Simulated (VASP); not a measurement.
# The cost of calculations on LuAl3N4

The system is a crystal of composition LuAl3N4. A run at the r²SCAN level (8 atoms, 10×10×4 k mesh) finished in 1.7 min in VASP, with 4 MPI ranks on an Intel Xeon 6975P-C (Granite Rapids). Every run below took under five minutes.

Cell: 8 atoms, space group P3m1, edges of 3.204, 3.204 and 10.507 Å, angles of 90°, 90° and 120°, 11.68 Å³ per atom. Single points with forces and stress, run with VASP 6.6.1. Settings: plane waves to 520 eV with PAW (Al, Lu, N); no spin polarisation.

| Method | k mesh | Gap (eV) | Pressure (GPa) | Largest force (eV/Å) | Wall time | Hardware |
| --- | --- | --- | --- | --- | --- | --- |
| PBE | 6×6×2 | 2.83 | −0.4 | 0.014 | 2.2 min | 1 MPI rank, AMD EPYC 7R43 (Zen 3) |
| r²SCAN | 10×10×4 | 3.31 | −4.0 | 0.079 | 1.7 min | 4 MPI ranks, Intel Xeon 6975P-C (Granite Rapids) |

No ratio is drawn from the two times, since the runs differ in hardware and settings.

The r²SCAN run was launched with `mpirun -np 4 vasp_std > vasp.out`.

Each time is the wall time of a single run on a host shared with other jobs, which makes it rough. Gaps are read on the k mesh, which can miss the band edges. Results belong to these settings; their convergence is not shown here.

A second look at the settings:

The output of one of the VASP runs behind these results (LuAl3N4, PBE, 6×6×2 mesh) holds a warning:

```
You have a (more or less) 'small supercell' and for smaller cells
it is recommended to use the reciprocal-space projection scheme!
The real-space optimization is not efficient for small cells and it
is also less accurate ...
Therefore, set LREAL=.FALSE. in the INCAR file.
```

LREAL = Auto evaluates the projectors on a real-space grid. That approximation is meant to save time in large cells, and LREAL = .FALSE. avoids its error.

So the calculation was run again with this line in the INCAR, and nothing else changed:

```
LREAL = .FALSE.
```

The warning no longer appears.

|  | first run | second run |
| --- | --- | --- |
| gap on the k mesh (eV) | 2.83 | 2.83 |
| largest force on an atom (eV/Å) | 0.014 | 0.009 |

Here the changes are small in absolute terms, which could only be known by checking.

Both runs used VASP 6.6.1, the later one in a build with local bug fixes. The second took 52 s on one core of an Intel Xeon 6975P-C, on a shared host.
